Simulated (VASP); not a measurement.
# A VASP study of GdMn (r2SCAN): structure first, properties next

Wanted: the relaxed cell of GdMn and its properties. The steps: rough relaxation of the start cell, relaxing cell and atoms (r2SCAN), density, ELF and potential (r2SCAN), band structure (r2SCAN), total and projected DOS (r2SCAN), optical spectrum (r2SCAN) and density of states (r2SCAN) with a changed input. The cell is invented: it takes the structure of COD entry 1522842, TbMg (space group 221 there), with all of its atoms replaced by other elements, volume scaled by an estimate. It may not be a known or stable phase. Left out of this account: at least 1 further run (core levels: core levels are not valid at this level).

Calculated with VASP 6.6.1; r2SCAN, spin-polarised from a ferromagnetic start; plane waves and PAW (Gd, Mn_pv); invented cell.

This is a report of a sequence of runs, with most program output left out.

The structure was built from a prototype and need not be the compound's stable phase.

## Step 1: The structure

Before any relaxation, the start is as follows. It takes space group Pm-3m (No. 221, cubic). Conventional cell: a = 3.559 Å, b = 3.559 Å, c = 3.559 Å, α = 90.00°, β = 90.00°, γ = 90.00°. Nearest to Gd lie 8 Mn at 3.08 Å. Mn has 8 Gd at 3.08 Å nearest. It derives from TbMg. It takes the structure of COD entry 1522842, TbMg (space group 221 there), with all of its atoms replaced by other elements, volume scaled by an estimate. Farther neighbours are not listed.

## Step 2: Rough relaxation of the start cell

The start is only an estimate, so a cheap relaxation brings it near a minimum before any careful run. r2SCAN adds the kinetic-energy density, costs more than a GGA and is run with LASPH.

The input, INCAR:

```
SYSTEM = GdMn
PREC = Normal
ENCUT = 450
EDIFF = 1E-05
NELM = 60
ISMEAR = 0
SIGMA = 0.05
LREAL = .FALSE.
ALGO = Normal
METAGGA = R2SCAN
LASPH = .TRUE.
NBANDS = 22
ISPIN = 2
MAGMOM = 7 4
LMAXMIX = 6
LORBIT = 11
LWAVE = .FALSE.
LCHARG = .FALSE.
IBRION = 2
NSW = 40
ISIF = 3
EDIFFG = -0.04
```

The input, POSCAR:

```
GdMn
1.0
    3.5588280000      0.0000000000      0.0000000000
    0.0000000000      3.5588280000      0.0000000000
    0.0000000000      0.0000000000      3.5588280000
Gd Mn
1 1
Direct
    0.5000000000      0.5000000000      0.5000000000
    0.0000000000      0.0000000000      0.0000000000
```

The input, KPOINTS:

```
Automatic mesh
0
Gamma
5 5 5
0 0 0
```

The projector-augmented-wave data sets are Gd and Mn_pv (PBE family, release 64).

Launch:

```console
mpirun -np 1 vasp_std
```

Wall time 61 s (1 MPI rank of AMD EPYC 9R45, shared host); peak memory 0.12 GiB.

The magnetic state follows from one typed start and may not be the lowest. The k-mesh is coarse for a metal. Without U or exact exchange f electrons of an open shell on Gd come out too delocalised, which can shrink the cell and pin f bands at the Fermi level. SCAN-type functionals tend to overstate the moments of itinerant magnets. This relaxation is a rough one on cheap settings, only to bring the start near its minimum. The PAW data sets were made with PBE, which is usual practice but a small mismatch for other functionals. The run keeps the 48 symmetry operations of its start, so it cannot find a distortion of lower symmetry.

Step by step:

```csv
step,energy less that of the first step (eV),largest force (eV/Å),pressure (GPa),volume (Å³)
1,0.0000,0.0000,2.17,45.07
2,-0.0248,0.0000,0.72,47.09
3,-0.0257,0.0000,0.22,47.40
```

```csv
"conventional cell, symmetrised",before,after,change
a (Å),3.559,3.619,+1.7 %
b (Å),3.559,3.619,+1.7 %
c (Å),3.559,3.619,+1.7 %
volume (Å³/atom),22.54,23.70,+5.2 %
```

The relaxed structure:

```
Gd Mn
1.0
     3.61899    0.00000    0.00000
     0.00000    3.61899    0.00000
     0.00000    0.00000    3.61899
Gd Mn
1 1
Cartesian
  1.8095 1.8095 1.8095
  0.0000 0.0000 0.0000
```

Numbers from this step:

* electrons: 31
* bands: 22
* irreducible k-points: 10
* symmetry operations: 48
* free energy (TOTEN): -55.6945 eV
* energy at zero smearing: -55.6933 eV
* Fermi energy: 4.403 eV
* pressure: 0.2243 GPa
* moment of the cell, from the last line of the log: 11.08 μB
* metallic, judged on the points sampled: yes
* SCF cycles over all ionic steps: 44

Spin moment in the PAW sphere by atom:

```csv
atom,spin moment in the PAW sphere (μB)
Gd1,6.71
Mn2,4.00
```

It ends with forces that vanish by symmetry and a pressure of 0.22 GPa.

## Step 3: Relaxing cell and atoms (r2SCAN)

Properties are meant for the cell that this level of theory prefers, so cell and atoms are relaxed first (ISIF = 3) until forces and stress are small; EDIFFG sets the threshold.

The input, INCAR:

```
SYSTEM = GdMn
PREC = Accurate
ENCUT = 450
EDIFF = 1E-06
NELM = 100
ISMEAR = 0
SIGMA = 0.05
LREAL = .FALSE.
ALGO = Normal
METAGGA = R2SCAN
LASPH = .TRUE.
NBANDS = 22
ISPIN = 2
MAGMOM = 7 4
LMAXMIX = 6
LORBIT = 11
LWAVE = .FALSE.
LCHARG = .FALSE.
IBRION = 2
NSW = 60
ISIF = 3
EDIFFG = -0.01
```

The input, POSCAR:

```
GdMn
1.0
    3.6189852773      0.0000000000      0.0000000000
    0.0000000000      3.6189852773      0.0000000000
    0.0000000000      0.0000000000      3.6189852773
Gd Mn
1 1
Direct
    0.5000000000      0.5000000000      0.5000000000
    0.0000000000      0.0000000000      0.0000000000
```

KPOINTS is that of step 2.

Launch:

```console
mpirun -np 1 vasp_std
```

Wall time 2.7 min (1 MPI rank); peak memory 0.17 GiB.

The steps of the relaxation:

```csv
step,energy less that of the first step (eV),largest force (eV/Å),pressure (GPa),volume (Å³)
1,0.0000,0.0000,0.47,47.40
2,-0.0004,0.0000,-0.14,47.88
3,-0.0005,0.0000,0.05,47.74
```

```csv
"conventional cell, symmetrised",before,after,change
a (Å),3.619,3.628,+0.2 %
b (Å),3.619,3.628,+0.2 %
c (Å),3.619,3.628,+0.2 %
volume (Å³/atom),23.70,23.87,+0.7 %
```

Final coordinates:

```xyz
2
Lattice="3.6277 0.0000 0.0000 0.0000 3.6277 0.0000 0.0000 0.0000 3.6277" Properties=species:S:1:pos:R:3 pbc="T T T"
Gd    1.8138    1.8138    1.8138
Mn    0.0000    0.0000    0.0000
```

This step gave:

- free energy (TOTEN): -55.7055 eV
- energy at zero smearing: -55.7043 eV
- Fermi energy: 4.363 eV
- pressure: 0.04868 GPa
- SCF cycles over all ionic steps: 53

It ends with forces that vanish by symmetry and a pressure of 0.05 GPa.

## Step 4: Density, ELF and potential (r2SCAN)

The relaxed cell gets a fresh self-consistent run, on a basis set for its own volume, to fix the density and to check the remaining stress.

Changes to INCAR since step 3:

```diff
@@ -17,6 +17,5 @@
 LWAVE = .FALSE.
-LCHARG = .FALSE.
-IBRION = 2
-NSW = 60
-ISIF = 3
-EDIFFG = -0.01
+LCHARG = .TRUE.
+ISIF = 2
+LELF = .TRUE.
+LVHAR = .TRUE.
```

The input, POSCAR:

```
GdMn
1.0
    3.6276730206      0.0000000000      0.0000000000
    0.0000000000      3.6276730206      0.0000000000
    0.0000000000      0.0000000000      3.6276730206
Gd Mn
1 1
Direct
    0.5000000000      0.5000000000      0.5000000000
    0.0000000000      0.0000000000      0.0000000000
```

KPOINTS is that of step 3.

Launch:

```console
mpirun -np 1 vasp_std
```

Run time: 92 s. Hardware: 1 MPI rank; peak memory 0.17 GiB.

With spin, VASP writes an ELF for each channel.

This step gave:

* SCF cycles: 30
* free energy (TOTEN): -55.7065 eV
* energy at zero smearing: -55.7054 eV
* pressure: 0.06277 GPa

Valence electrons inside each PAW sphere by angular momentum. Sphere charges, by row:

```csv
atom,s (e),p (e),d (e),f (e),tot (e)
Gd1,2.068,5.616,0.55,6.971,15.21
Mn2,0.397,6.199,4.84,0,11.44
```

Spin density in the ac plane at fractional y = 0.000, with atoms of Mn within 0.2 Å of it.

Values in e/Å³, 14 rows by 14 columns, each cell a mean:
```
4.8 3.4 1.3 0.3 0.1 0.0 0.0 0.0 0.0 0.0 0.1 0.5 1.8 3.8
2.2 1.6 0.7 0.2 0.1 0.0 0.0 0.0 0.0 0.0 0.1 0.3 0.8 1.8
0.5 0.4 0.2 0.1 0.0 0.0 0.0 0.0 0.0 0.0 0.1 0.1 0.3 0.5
0.1 0.1 0.1 0.0 0.0 0.0 0.0 0.0 0.0 0.0 0.0 0.1 0.1 0.1
0.0 0.0 0.0 0.0 0.0 0.0 0.0 0.0 0.0 0.0 0.0 0.0 0.0 0.0
0.0 0.0 0.0 0.0 0.0 0.0 0.0 0.0 0.0 0.0 0.0 0.0 0.0 0.0
0.0 0.0 0.0 0.0 0.0 0.0 0.0 0.0 0.0 0.0 0.0 0.0 0.0 0.0
0.0 0.0 0.0 0.0 0.0 0.0 0.0 0.0 0.0 0.0 0.0 0.0 0.0 0.0
0.0 0.0 0.0 0.0 0.0 0.0 0.0 0.0 0.0 0.0 0.0 0.0 0.0 0.0
0.1 0.1 0.1 0.0 0.0 0.0 0.0 0.0 0.0 0.0 0.0 0.0 0.1 0.1
0.3 0.2 0.2 0.1 0.0 0.0 0.0 0.0 0.0 0.0 0.0 0.1 0.2 0.3
1.6 1.2 0.5 0.2 0.1 0.0 0.0 0.0 0.0 0.0 0.1 0.2 0.7 1.3
4.2 3.0 1.2 0.2 0.1 0.0 0.0 0.0 0.0 0.0 0.1 0.4 1.6 3.4
6.1 4.2 1.6 0.3 0.1 0.0 0.0 0.0 0.0 0.0 0.1 0.5 2.2 4.8
```
Columns run along a (3.6 Å), rows up along c (3.6 Å). Atoms in or near the plane, at fractional coordinates: Mn at (0.00, 0.00).

Valence density in the ac plane at fractional y = 0.000, with atoms of Mn within 0.2 Å of it. It is the smooth field of the valence electrons, not physical close to the nuclei.

Ten steps, logarithmic in the rise over the least value, from '0' (0 e/Å³) to '9' (16 e/Å³), each cell a mean:
```
98731000011479
87521000001357
54210000000134
21100000000011
11000000000001
00000000000000
00000000000000
00000000000000
00000000000000
11100000000011
33210000000123
76421000001257
98631000011478
99731000012589
```
Columns run along a (3.6 Å), rows up along c (3.6 Å). Atoms in or near the plane, at fractional coordinates: Mn at (0.00, 0.00).

ELF of up spins in the ac plane at fractional y = 0.000, with atoms of Mn within 0.2 Å of it. It is the smooth field of the valence electrons, not physical close to the nuclei.

Values, 14 rows by 14 columns, each cell a mean:
```
0.04 0.13 0.28 0.27 0.22 0.29 0.36 0.38 0.34 0.26 0.22 0.29 0.25 0.10
0.22 0.27 0.30 0.25 0.24 0.33 0.38 0.39 0.36 0.30 0.23 0.27 0.30 0.25
0.30 0.29 0.26 0.24 0.30 0.37 0.38 0.38 0.38 0.36 0.28 0.24 0.27 0.29
0.23 0.22 0.24 0.31 0.38 0.37 0.32 0.29 0.33 0.38 0.37 0.28 0.23 0.22
0.25 0.27 0.32 0.37 0.37 0.30 0.21 0.18 0.23 0.33 0.38 0.36 0.30 0.26
0.33 0.34 0.37 0.37 0.31 0.20 0.12 0.10 0.14 0.23 0.33 0.38 0.36 0.34
0.38 0.39 0.39 0.36 0.27 0.15 0.08 0.07 0.10 0.18 0.29 0.38 0.39 0.38
0.35 0.36 0.38 0.37 0.30 0.18 0.10 0.08 0.12 0.21 0.32 0.38 0.38 0.36
0.27 0.29 0.34 0.38 0.36 0.27 0.18 0.15 0.20 0.30 0.37 0.37 0.33 0.29
0.22 0.22 0.25 0.33 0.38 0.36 0.30 0.27 0.31 0.37 0.38 0.30 0.24 0.22
0.28 0.27 0.24 0.25 0.33 0.38 0.37 0.36 0.37 0.37 0.31 0.24 0.25 0.27
0.26 0.29 0.29 0.24 0.25 0.34 0.38 0.39 0.37 0.32 0.24 0.26 0.30 0.28
0.07 0.16 0.29 0.27 0.22 0.29 0.36 0.39 0.34 0.27 0.22 0.29 0.27 0.13
0.01 0.07 0.26 0.28 0.22 0.27 0.35 0.38 0.33 0.25 0.23 0.30 0.22 0.04
```
Columns run along a (3.6 Å), rows up along c (3.6 Å). Atoms in or near the plane, at fractional coordinates: Mn at (0.00, 0.00).

In this run the pressure is 0.06 GPa, small enough to go on; single stress components reach 0.06 GPa.

## Step 5: Band structure (r2SCAN)

Levels along the symmetry lines show where the bands peak and cross; KPOINTS_OPT computes them in the converged potential.

The input, INCAR:

```
SYSTEM = GdMn
PREC = Accurate
ENCUT = 450
EDIFF = 1E-06
NELM = 100
ISMEAR = 0
SIGMA = 0.05
LREAL = .FALSE.
ALGO = Normal
METAGGA = R2SCAN
LASPH = .TRUE.
NBANDS = 28
ISPIN = 2
MAGMOM = 6.711 4.01
LMAXMIX = 6
LORBIT = 11
LWAVE = .FALSE.
LCHARG = .FALSE.
```

POSCAR is that of step 4.

KPOINTS is that of step 4.

The input, KPOINTS_OPT:

```
Line mode
16
Line-mode
Reciprocal
  0.00000000   0.00000000   0.00000000 GAMMA
  0.00000000   0.50000000   0.00000000 X

  0.00000000   0.50000000   0.00000000 X
  0.50000000   0.50000000   0.00000000 M

  0.50000000   0.50000000   0.00000000 M
  0.00000000   0.00000000   0.00000000 GAMMA

  0.00000000   0.00000000   0.00000000 GAMMA
  0.50000000   0.50000000   0.50000000 R

  0.50000000   0.50000000   0.50000000 R
  0.00000000   0.50000000   0.00000000 X

  0.50000000   0.50000000   0.00000000 M
  0.50000000   0.50000000   0.50000000 R
```

Launch:

```console
mpirun -np 1 vasp_std
```

The job ended after 5.8 min (1 MPI rank; peak memory 0.19 GiB).

Spin-orbit coupling is off here; it can split and shift levels that hold much weight on Gd by tenths of an eV or more.

Numbers from this step:

```yaml
scf_cycles: 24
bands: 28
pressure: 0.06471 GPa
```

Spin up. Electronic bands along the path, in eV, zero at the Fermi level; # counts the bands kept in this run:

```csv
point,#11,#12,#13,#14,#15,#16,#17,#18
Γ,-3.21,-3.21,-3.21,0.88,0.88,4.68,4.68,4.68
0.47 of the way,-3.22,-3.22,-3.13,0.46,0.75,2.69,2.69,4.62
X,-3.23,-3.08,-3.04,-1.86,0.55,1.55,1.55,4.54
0.53 of the way,-3.35,-3.03,-2.04,-1.38,1.20,1.43,2.49,3.84
M,-3.57,-2.65,-1.92,0.66,0.66,1.20,3.42,3.42
0.53 of the way,-3.34,-3.18,-3.14,0.29,0.85,1.68,2.64,4.00
Γ,-3.21,-3.21,-3.21,0.88,0.88,4.68,4.68,4.68
0.47 of the way,-3.30,-3.30,-3.30,0.65,0.65,1.69,2.57,2.57
R,-2.63,-2.63,-1.67,-1.67,-1.67,2.17,6.25,6.25
0.47 of the way,-3.21,-3.16,-2.06,-1.09,-0.13,2.57,3.22,4.17
X,-3.23,-3.08,-3.04,-1.86,0.55,1.55,1.55,4.54
jump to M,-3.57,-2.65,-1.92,0.66,0.66,1.20,3.42,3.42
0.53 of the way,-3.49,-2.64,-1.83,-0.85,-0.85,2.82,4.32,5.32
R,-2.63,-2.63,-1.67,-1.67,-1.67,2.17,6.25,6.25
```

Of the projections kept (Gd, Mn), the largest for each band there, as a share of the weight inside these atoms' spheres; weight between the spheres isn't counted:

```csv
point,#11,#12,#13,#14,#15,#16,#17,#18
Γ,Mn 0.99,Mn 0.99,Mn 0.99,Gd 0.65,Gd 0.65,Gd 0.93,Gd 0.93,Gd 0.93
X,Mn 0.97,Gd 0.61,Mn 0.97,Mn 0.94,Gd 1.00,Gd 0.84,Gd 0.84,Gd 1.00
M,Mn 0.97,Mn 1.00,Mn 0.89,Mn 0.61,Mn 0.61,Gd 0.60,Gd 0.80,Gd 0.80
Γ,Mn 0.99,Mn 0.99,Mn 0.99,Gd 0.65,Gd 0.65,Gd 0.93,Gd 0.93,Gd 0.93
R,Mn 1.00,Mn 1.00,Gd 0.68,Gd 0.68,Gd 0.68,Mn 0.93,Gd 1.00,Gd 1.00
X,Mn 0.97,Gd 0.61,Mn 0.97,Mn 0.94,Gd 1.00,Gd 0.84,Gd 0.84,Gd 1.00
```

Spin down. Electronic bands along the path, in eV, zero at the Fermi level; # counts the bands kept in this run:

```csv
point,#1,#2,#3,#4,#5,#6,#7
Γ,-5.77,-1.55,-1.55,1.76,1.76,1.76,1.80
0.47 of the way,-4.86,-1.21,-1.10,1.48,1.48,1.65,1.67
X,-2.76,-2.08,-0.03,0.86,1.33,1.33,1.56
0.53 of the way,-2.42,-1.80,0.05,0.74,1.05,1.08,1.63
M,-2.85,-1.15,0.75,0.75,0.87,0.87,1.76
0.53 of the way,-4.07,-1.10,-0.64,1.07,1.24,1.49,1.52
Γ,-5.77,-1.55,-1.55,1.76,1.76,1.76,1.80
0.47 of the way,-3.35,-0.60,-0.60,0.57,0.98,0.98,1.77
R,-1.16,-1.16,-1.16,1.09,1.09,1.09,1.47
0.47 of the way,-2.01,-0.79,-0.75,0.28,0.86,1.15,1.71
X,-2.76,-2.08,-0.03,0.86,1.33,1.33,1.56
jump to M,-2.85,-1.15,0.75,0.75,0.87,0.87,1.76
0.53 of the way,-2.09,-0.54,-0.54,0.12,1.18,1.18,1.68
R,-1.16,-1.16,-1.16,1.09,1.09,1.09,1.47
```

Of the projections kept (Gd, Mn), the largest for each band there, as a share of the weight inside these atoms' spheres; weight between the spheres isn't counted:

```csv
point,#1,#2,#3,#4,#5,#6,#7
Γ,Mn 0.74,Mn 0.64,Mn 0.64,Gd 1.00,Gd 1.00,Gd 1.00,Gd 0.99
X,Gd 0.62,Mn 0.76,Mn 0.78,Gd 1.00,Gd 0.55,Gd 0.55,Gd 0.82
M,Mn 0.63,Mn 0.64,Mn 0.80,Mn 0.80,Gd 0.78,Gd 0.78,Gd 1.00
Γ,Mn 0.74,Mn 0.64,Mn 0.64,Gd 1.00,Gd 1.00,Gd 1.00,Gd 0.99
R,Gd 0.71,Gd 0.71,Gd 0.71,Mn 0.88,Mn 0.88,Mn 0.88,Gd 0.92
X,Gd 0.62,Mn 0.76,Mn 0.78,Gd 1.00,Gd 0.55,Gd 0.55,Gd 0.82
```

There is no gap at this level.

## Step 6: Total and projected DOS (r2SCAN)

A density of states needs more k-points than a total energy, and tetrahedra (ISMEAR = -5) or a smearing that fits the mesh; LORBIT projects the states on the PAW spheres. The mesh is finer than in the run before.

Changes to INCAR since step 5:

```diff
@@ -5,3 +5,3 @@
 NELM = 100
-ISMEAR = 0
+ISMEAR = -5
 SIGMA = 0.05
@@ -18 +18,2 @@
 LCHARG = .FALSE.
+NEDOS = 2001
```

POSCAR is that of step 5.

The input, KPOINTS:

```
Automatic mesh
0
Gamma
8 8 8
0 0 0
```

Launch:

```console
mpirun -np 1 vasp_std
```

The job ended after 3.8 min (1 MPI rank; peak memory 0.21 GiB).

With tetrahedra the forces and stress of a metal are not exact derivatives of the energy.

This step gave:

```
SCF cycles                                           : 20
irreducible k-points                                 : 35
free energy (TOTEN)                                  : -55.6737 eV
Fermi energy                                         : 4.513 eV
pressure                                             : -0.05109 GPa
moment of the cell, from the last line of the log    : 11.06 μB
DOS at the Fermi level, one point of the energy grid : 1.273 states/eV/cell
```

## A check: too few bands

The log of the cell relaxation in step 2 has this warning:

```text
 -----------------------------------------------------------------------------
|                                                                             |
|           W    W    AA    RRRRR   N    N  II  N    N   GGGG   !!!           |
|           W    W   A  A   R    R  NN   N  II  NN   N  G    G  !!!           |
|           W    W  A    A  R    R  N N  N  II  N N  N  G       !!!           |
|           W WW W  AAAAAA  RRRRR   N  N N  II  N  N N  G  GGG   !            |
|           WW  WW  A    A  R   R   N   NN  II  N   NN  G    G                |
|           W    W  A    A  R    R  N    N  II  N    N   GGGG   !!!           |
|                                                                             |
|     Your highest band is occupied at some k-points! Unless you are          |
|     performing a calculation for an insulator or semiconductor, without     |
|     unoccupied bands, you have included TOO FEW BANDS!! Please increase     |
|     the parameter NBANDS in file INCAR to ensure that the highest band      |
|     is unoccupied at all k-points. It is always recommended to include      |
|     a few unoccupied bands to accelerate the convergence of                 |
|     molecular-dynamics runs (even for insulators or semiconductors),        |
|     since the presence of unoccupied bands improves wavefunction            |
|     prediction and helps to suppress 'band-crossings'.                      |
|                                                                             |
 -----------------------------------------------------------------------------
```

With 22 bands, the top one holds electrons at some k points. With no empty band above it, the run can't tell whether further states should hold some too. If they should, the Fermi level and all that follows from it are off.

The rerun has more bands. Changes to INCAR:

```diff
-NBANDS = 22
+NBANDS = 40
+KPAR = 2
```

KPAR shares the k points among the ranks. Started by `mpirun -np 2 vasp_std`, it ends with:

```text
DAV:  14    -0.556944803924E+02   -0.19145E-04   -0.38344E-05  2272   0.835E-02    0.444E-01
DAV:  15    -0.556945033124E+02   -0.22920E-04   -0.13830E-05  2064   0.284E-02    0.937E-02
DAV:  16    -0.556945124693E+02   -0.91569E-05   -0.21042E-05  1832   0.110E-01
   2 F= -.55694512E+02 E0= -.55693347E+02  d E =-.257771E-01  mag=    11.0805
 trial-energy change:   -0.025777  1 .order   -0.019548   -0.036576   -0.002521
 step:   1.0347(harm=  1.0740)  dis= 0.00000  next Energy=   -55.694556 (dE=-0.258E-01)
 reached required accuracy - stopping structural energy minimisation
```

The runs side by side:

| run | bands | energy (eV) | Fermi energy (eV) | volume (Å³/atom) | lattice constant a (Å) | wall time |
| --- | --- | --- | --- | --- | --- | --- |
| first run | 22 | -55.6933 | 4.403 | 23.699 | 3.619 | 61 s |
| the same again | 22 | -55.6933 | 4.403 | 23.699 | 3.619 | 59 s |
| test | 32 | -55.6933 | 4.404 | 23.693 | 3.619 | 54 s |
| rerun | 40 | -55.6933 | 4.399 | 23.716 | 3.620 | 64 s |

The last step of the series changes these results by at most 0.005 eV, 0.024 Å³/atom and 0.002 Å, which is about how well the rerun is converged in this setting. The warning on the bands is gone from the rerun's log. The first run was on 1 MPI rank of AMD EPYC 9R45 (Zen 5), shared host. The new runs used another build of VASP 6.6.1, on 2 MPI ranks of AMD EPYC (Zen 4) in a virtual machine, shared host.

Other runs of this study shared this setting, and were rerun too:

| run | quantity | first | rerun | wall time, on various hosts |
| --- | --- | --- | --- | --- |
| r2SCAN cell relaxation, first cell vector 3.619 Å (step 3) | energy (eV) | -55.7043 | -55.7043 | 2.7 min (1 rank) → 3 min (2 ranks) |
|  | Fermi energy (eV) | 4.363 | 4.363 |  |
| r2SCAN run, first cell vector 3.628 Å (step 4) | energy (eV) | -55.7054 | -55.7054 | 92 s (1 rank) → 81 s (2 ranks) |
|  | pressure (GPa) | 0.06 | 0.06 |  |

The Fermi energy goes from 4.403 to 4.399 eV and the volume goes from 23.699 to 23.716 Å³/atom (+0.1 %). The other numbers above are still those of the first settings.

(Part 1 of 2 ends here.)

[Lines on the potential files, build, host, timing and source positions are cut from VASP's logs without a mark.]

[Logs are printed without paths, hosts, clocks, repeated set-up lines and the standing remarks that a program may print on its own settings, such as how far it seeks lower states.]

[Hosts, paths, dates, database ids (printed as entryN), source tags and the programs' standing remarks are cut or masked in the printed files.]

[In band tables of VASP the shares of atoms and orbitals are scaled to a sum of 1 inside the atoms' spheres.]
